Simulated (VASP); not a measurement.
# Hf2S in VASP: notebook

Runs on Hf2S. Level: PBE. Tasks: relaxation of cell and atoms.

Program: VASP 6.6.1. These are calculated values, not measurements. Logs are shortened: lines on timing, memory, paths and dates and some standing lists are left out, and cuts for length are marked.

## Step 1: The cell of the first run

The cell holds a slab with vacuum, 3 atoms: a = 3.640 Å, b = 3.640 Å, c = 22.000 Å, α = 90.00°, β = 90.00°, γ = 120.00°.

## Step 2: Relaxation of cell and atoms, PBE

INCAR

```
PREC = Accurate ; ENCUT = 500
EDIFF = 1E-7 ; ISMEAR = -1
SIGMA = 0.05 ; LREAL = False
LASPH = True ; NELM = 120
ALGO = Normal ; ISIF = 3
LWAVE = False ; LCHARG = False
LDIPOL = True ; IDIPOL = 3
DIPOL = 0.5 0.5 0.500 ; GGA = PE
IBRION = 2 ; NSW = 80
EDIFFG = -0.01 ; GGA_COMPAT = False
NELMIN = 4 ; NELMDL = -8
```

KPOINTS

```
Automatic mesh
0
Gamma
  15 15 1
```

POSCAR

```
Hf2S
1.0
    3.6400000000      0.0000000000      0.0000000000
   -1.8200000000      3.1523324698      0.0000000000
    0.0000000000      0.0000000000     22.0000000000
S Hf
1 2
Direct
    0.0000000000      0.0000000000      0.5000000000
    0.3333333333      0.6666666667      0.5814545455
    0.3333333333      0.6666666667      0.4185454545
```

Potentials or basis: VASP PAW PBE potentials, release 64 (S, Hf_pv).

Launch:

```sh
> cat potpaw_PBE.64/S/POTCAR potpaw_PBE.64/Hf_pv/POTCAR > POTCAR
> mpirun -np 1 vasp_std > vasp.out
```

OUTCAR:

```text
PREC = Accurate
   ENCUT = 500
   EDIFF = 1E-7
   ISMEAR = -1
   LREAL = False
   LASPH = True
   NELM = 120
   ISIF = 3
   GGA = PE
   IBRION = 2
   NSW = 80
   EDIFFG = -0.01
   NELMIN = 4
   NELMDL = -8

 ion  position               nearest neighbor table
   1  0.000  0.000  0.500-   2 2.76   3 2.76   2 2.76   3 2.76   2 2.76   3 2.76
   2  0.333  0.667  0.581-   1 2.76   1 2.76   1 2.76   3 3.58
   3  0.333  0.667  0.419-   1 2.76   1 2.76   1 2.76   2 3.58

  LATTYP: Found a hexagonal cell.
 ALAT       =     3.6400000000
 C/A-ratio  =     6.0439560440

  Lattice vectors:

 A1 = (   3.6400000000,   0.0000000000,   0.0000000000)
 A2 = (  -1.8200000000,   3.1523324698,   0.0000000000)
 A3 = (   0.0000000000,   0.0000000000,  22.0000000000)

Analysis of symmetry for initial positions (statically):
=====================================================================
 Subroutine PRICEL returns:
 Original cell was already a primitive cell.

 Routine SETGRP: Setting up the symmetry group for a
 hexagonal supercell.

 Subroutine GETGRP returns: Found 12 space group operations
 (whereof 12 operations were pure point group operations)
 out of a pool of 24 trial point group operations.

The static configuration has the point symmetry D_3h.

Analysis of symmetry for dynamics (positions and initial velocities):
=====================================================================
 Subroutine PRICEL returns:
 Original cell was already a primitive cell.

 Routine SETGRP: Setting up the symmetry group for a
 hexagonal supercell.

 Subroutine GETGRP returns: Found 12 space group operations
 (whereof 12 operations were pure point group operations)
 out of a pool of 24 trial point group operations.

The dynamic configuration has the point symmetry D_3h.

 Subroutine INISYM returns: Found 12 space group operations
 (whereof 12 operations are pure point group operations),
 and found     1 'primitive' translations

----------------------------------------------------------------------------------------

                                     Primitive cell

  volume of cell :     252.4388

  direct lattice vectors                    reciprocal lattice vectors
     3.640000000  0.000000000  0.000000000     0.274725275  0.158612711  0.000000000
    -1.820000000  3.152332470  0.000000000     0.000000000  0.317225423  0.000000000
     0.000000000  0.000000000 22.000000000     0.000000000  0.000000000  0.045454545

  length of vectors
     3.640000000  3.640000000 22.000000000     0.317225423  0.317225423  0.045454545

  position of ions in fractional coordinates (direct lattice)
     0.000000000  0.000000000  0.500000000
     0.333333333  0.666666667  0.581454546
     0.333333333  0.666666667  0.418545454

  ion indices of the primitive-cell ions
   primitive index   ion index
                 1           1
                 2           2
                 3           3

----------------------------------------------------------------------------------------

 KPOINTS: Automatic mesh

Automatic generation of k-mesh.
 Grid dimensions read from file:
 generate k-points for:   15   15    1

 Generating k-lattice:

  Cartesian coordinates                     Fractional coordinates (reciprocal lattice)
     0.018315018  0.010574181  0.000000000     0.066666667  0.000000000  0.000000000
     0.000000000  0.021148362  0.000000000     0.000000000  0.066666667  0.000000000
     0.000000000  0.000000000  0.045454545     0.000000000  0.000000000  1.000000000

  Length of vectors
     0.021148362  0.021148362  0.045454545

  Shift w.r.t. Gamma in fractional coordinates (k-lattice)
     0.000000000  0.000000000  0.000000000

 Subroutine IBZKPT returns following result:
 ===========================================

 Found     27 irreducible k-points:

 Following reciprocal coordinates:
            Coordinates               Weight
  0.000000  0.000000  0.000000      1.000000
  0.066667  0.000000  0.000000      6.000000
  0.133333  0.000000  0.000000      6.000000
  0.200000  0.000000  0.000000      6.000000
  0.266667  0.000000  0.000000      6.000000
  0.333333  0.000000  0.000000      6.000000
[... 16 lines left out ...]
  0.333333  0.200000  0.000000     12.000000
  0.400000  0.200000  0.000000      6.000000
 [... further k-points ...]
   k-points           NKPTS =     27   k-points in BZ     NKDIM =     27   number of bands    NBANDS=     17
   number of dos      NEDOS =    301   number of ions     NIONS =      3
   total plane-waves  NPLWV = 125440
   dimension x,y,z NGX =    28 NGY =   28 NGZ =  160
   dimension x,y,z NGXF=    56 NGYF=   56 NGZF=  320
   ions per type =               1   2
   NGX,Y,Z   is equivalent  to a cutoff of  12.79, 12.79, 12.09 a.u.
   NGXF,Y,Z  is equivalent  to a cutoff of  25.58, 25.58, 24.18 a.u.
 SYSTEM =  unknown system
   PREC   = accura    normal or accurate (medium, high low for compatibility)
   ISTART =      0    job   : 0-new  1-cont  2-samecut
   ICHARG =      2    charge: 1-file 2-atom 10-const
   ISPIN  =      1    spin polarized calculation?
   LNONCOLLINEAR =      F non collinear calculations
   LSORBIT =      F    spin-orbit coupling
   LASPH  =      T    aspherical Exc in radial PAW
   ENCUT  =  500.0 eV  36.75 Ry    6.06 a.u.   6.64  6.64 40.11*2*pi/ulx,y,z
   NELM   =    120;   NELMIN=  4; NELMDL= -8     # of ELM steps
   EDIFF  = 0.1E-06   stopping-criterion for ELM
   LREAL  =      F    real-space projection
   EDIFFG = -.1E-01   stopping-criterion for IOM
   NSW    =     80    number of steps for IOM
   IBRION =      2    ionic relax: 0-MD 1-quasi-New 2-CG
   NFREE  =      1    steps in history (QN), initial steepest desc. (CG)
   ISIF   =      3    stress and relaxation
   ISYM   =      2    0-nonsym 1-usesym 2-fastsym
   POTIM  = 0.5000    time-step for ionic-motion
   TEBEG  =    0.0;   TEEND  =   0.0 temperature during run
   PSTRESS=    0.0 pullay stress
   NELECT =      26.0000    total number of electrons
   NUPDOWN=      -1.0000    fix difference up-down
   EMIN   =  10.00;   EMAX   =-10.00  energy-range for DOS
   EFERMI =   0.00;   METHOD = LEGACY
   ISMEAR =    -1;   SIGMA  =   0.05  broadening in eV -4-tet -1-fermi 0-gaus
   EFERMI_NEDOS =   21; number of points for ismear=-14 and -15
   IALGO  =     38    algorithm
   IMIX   =      4    mixing-type and parameters
     AMIX     =   0.40;   BMIX     =  1.00
     AMIX_MAG =   1.60;   BMIX_MAG =  1.00
  volume/ion in A,a.u.               =      84.15       567.85
  Fermi-wavevector in a.u.,A,eV,Ry     =   0.767386  1.450149  8.012218  0.588881
  Thomas-Fermi vector in A             =   1.867931
   LORBIT       =      0    0 simple, 1 ext, 2 COOP (PROOUT), +10 PAW based schemes
   GGA     = PE    functional components
   LHFCALC =     F    Hartree Fock is set to
   AEXX    =    0.0000 exact exchange contribution
   IVDW    =     0    specifies the selected vdW correction
   LEPSILON=     F    determine dielectric tensor
   LRPA    =     F    only Hartree local field effects (RPA)
 conjugate gradient relaxation of ions
 non-spin polarized calculation
  energy-cutoff  :      500.00
  volume of cell :      252.44
 maximum number of plane-waves:      6489
 NGX is ok and might be reduce to    28
   NGX = 13   NGY = 13   NGZ = 81

--------------------------------------- Ionic step        1  -------------------------------------------

 number of electron      26.0000000 magnetization

 dipolmoment           0.000000      0.000000      0.000000 electrons x Angstroem

 Free energy of the ion-electron system (eV)
  ---------------------------------------------------
  ext. energy  EPLUGINS =         0.00000000
  ---------------------------------------------------
  free energy    TOTEN  =       -23.05272665 eV

  energy without entropy =      -23.00317168  energy(sigma->0) =      -23.02794916

------------------------ aborting loop because EDIFF is reached ----------------------------------------

  FORCE on cell =-STRESS in cart. coord.  units (eV):
  Direction    XX          YY          ZZ          XY          YZ          ZX
  --------------------------------------------------------------------------------------
  -------------------------------------------------------------------------------------
  Total      -10.1753336    -10.1753336     -5.7767540      0.0000000     -0.0000000      0.0000000
  in kB      -64.5807609    -64.5807609    -36.6638761      0.0000000     -0.0000000      0.0000000
  external PRESSURE =     -55.2751326 kB  Pullay stress =       0.0000000 kB
[... 277 lines left out ...]
  FREE ENERGIE OF THE ION-ELECTRON SYSTEM (eV)
  ---------------------------------------------------
  free  energy   TOTEN  =       -24.4804836010 eV

  energy  without entropy=      -24.4373569534  energy(sigma->0) =      -24.45892028

 dipolmoment           0.000000     -0.000000     -0.000000 electrons x Angstroem

--------------------------------------- Ionic step        9  -------------------------------------------

 number of electron      25.9999999 magnetization

 dipolmoment          -0.000000      0.000000      0.000000 electrons x Angstroem

 Free energy of the ion-electron system (eV)
  ---------------------------------------------------
  ext. energy  EPLUGINS =         0.00000000
  ---------------------------------------------------
  free energy    TOTEN  =       -24.48115615 eV

  energy without entropy =      -24.43856919  energy(sigma->0) =      -24.45986267

 E-fermi :  -1.0734     XC(G=0):  -4.2282

 val. band max:       -1.1042110836   @ k =   0.2667   0.0667   0.0000
 cond. band min:      -1.0602275540   @ k =   0.3333   0.1333   0.0000
 fundamental gap:      0.0439835295
 Fermi energy:        -1.0733537339

 k-point     1 :       0.0000    0.0000    0.0000
  band No.  band energies     occupation
      1     -32.4200      2.00000
      2     -32.2819      2.00000
      3     -31.7662      2.00000
      4     -31.7662      2.00000
      5     -31.7564      2.00000
      6     -31.7564      2.00000
[... 9 lines left out ...]
     16      -0.1649      0.00000
     17       0.5452      0.00000
[... 443 lines left out ...]
      1     -32.3028      2.00000
      2     -32.2300      2.00000
      3     -32.2055      2.00000
      4     -32.1974      2.00000
      5     -32.0039      2.00000
      6     -31.9880      2.00000
[... 9 lines left out ...]
     16       1.4861      0.00000
     17       1.5083      0.00000

 [... further k-points ...]

------------------------ aborting loop because EDIFF is reached ----------------------------------------

 vacuum level on the upper side and lower side of the slab       (xc-potential included)        -0.073        -0.073

  FORCE on cell =-STRESS in cart. coord.  units (eV):
  Direction    XX          YY          ZZ          XY          YZ          ZX
  --------------------------------------------------------------------------------------
  -------------------------------------------------------------------------------------
  Total       -0.0048830     -0.0048830      0.0137375      0.0000000     -0.0000000     -0.0000000
  in kB       -0.0400874     -0.0400874      0.1127807      0.0000000     -0.0000000     -0.0000000
  external PRESSURE =       0.0108686 kB  Pullay stress =       0.0000000 kB

 VOLUME and BASIS-vectors are now :
 -----------------------------------------------------------------------------
  energy-cutoff  :      500.00
  volume of cell :      195.16
      direct lattice vectors                 reciprocal lattice vectors
     3.236457803  0.000000000  0.000000000     0.308979774  0.178389556  0.000000000
    -1.618228901  2.802854676 -0.000000000    -0.000000000  0.356779111 -0.000000000
    -0.000000000  0.000000000 21.513654900    -0.000000000  0.000000000  0.046482107
[... 9 lines left out ...]
  FREE ENERGIE OF THE ION-ELECTRON SYSTEM (eV)
  ---------------------------------------------------
  free  energy   TOTEN  =       -24.4811561491 eV

  energy  without entropy=      -24.4385691904  energy(sigma->0) =      -24.45986267

 reached required accuracy - stopping structural energy minimisation

 vacuum level on the upper side and lower side of the slab         3.279         3.279
```

Wall time 25 min (1 thread of Oxide Virtual Turin-like, shared host); peak memory 0.41 GiB.

Results:

```yaml
Free_energy: -24.4812 eV
Relaxed_cell: a = 3.236 Å, b = 3.236 Å, c = 21.514 Å, α = 90.00°, β = 90.00°, γ = 120.00°
Space_group_after_relaxing_to_0.1_Å: P-6m2 (No. 187)
Energy_gained_by_relaxing: 476.1 meV/atom
Ionic_steps: 9
Largest_force_after_relaxing: 0.007 eV/Å
Band_gap_on_the_k_mesh: zero (bands 13 and 14 overlap by 0.61 eV)
```

Forces in eV/Å, atoms in the order of the input:
```
S    0.000  0.000  0.000
Hf   0.000  0.000  0.007
Hf   0.000  0.000 -0.007
```

Step by step:
```csv
step,energy change (eV),largest force (eV/Å),pressure (GPa),volume (Å³)
1,0.0000,1.6070,-5.53,252.44
2,-0.0272,4.3933,12.76,160.18
3,-1.3613,0.4428,-0.27,198.47
4,-1.3634,0.5303,-0.01,197.16
5,-1.3635,0.6000,0.20,196.15
6,-1.4251,0.1623,0.13,194.80
7,-1.4280,0.0507,0.16,194.40
8,-1.4278,0.0487,-0.19,196.14
9,-1.4284,0.0069,0.00,195.16
```

Final structure:
```
S Hf
1.0
     3.23646    0.00000    0.00000
    -1.61823    2.80285    0.00000
     0.00000    0.00000   21.51365
S Hf
1 2
Direct
  0.00000 0.00000 0.50000
  0.33333 0.66667 0.58104
  0.33333 0.66667 0.41896
```

Levels at points of the mesh, in eV from the Fermi level:
```
           k point  band 11  band 12  band 13  band 14  band 15  band 16
(0.00, 0.00, 0.00)    -2.94    -0.98    -0.55     0.81     0.91     0.91
```

Caveat: the volume moved by over 15 % at a fixed basis, so the end points are rough; the relaxation moved the vacuum too, so the length across it says nothing of the material; spin-orbit coupling is left out, which moves the levels of the heavy elements.

[end of part 1 of 2]

The gap in the log of VASP goes by the Fermi energy; the results here count the filled bands.

Follow-up:

A setting needs another look in one of the VASP runs behind these results (Hf2S, PBE, 15×15×1 mesh). ISIF = 3 relaxes the whole cell, including the vector across the vacuum. That length has no physical value to relax to, so the relaxed volume means nothing, and if the vacuum shrinks the periodic images begin to interact. Only the in-plane vectors should relax.

The run was repeated with this line in the INCAR, and nothing else changed:

```
LATTICE_CONSTRAINTS = .TRUE. .TRUE. .FALSE.
```

|  | first run | second run |
| --- | --- | --- |
| length of the vector across the vacuum (Å) | 21.514 | 22.000 |
| relaxed length of the first cell vector (Å) | 3.236 | 3.236 |
| relaxed length of the second cell vector (Å) | 3.236 | 3.236 |

The first run's third vector and volume are artefacts of the relaxation. The in-plane vectors agree to 0.002 Å, so those stand.

Both runs used VASP 6.6.1, the later one in a build with local bug fixes that don't change this comparison. The second took 7.5 min on one core of an Intel Xeon 6975P-C, on a shared host.
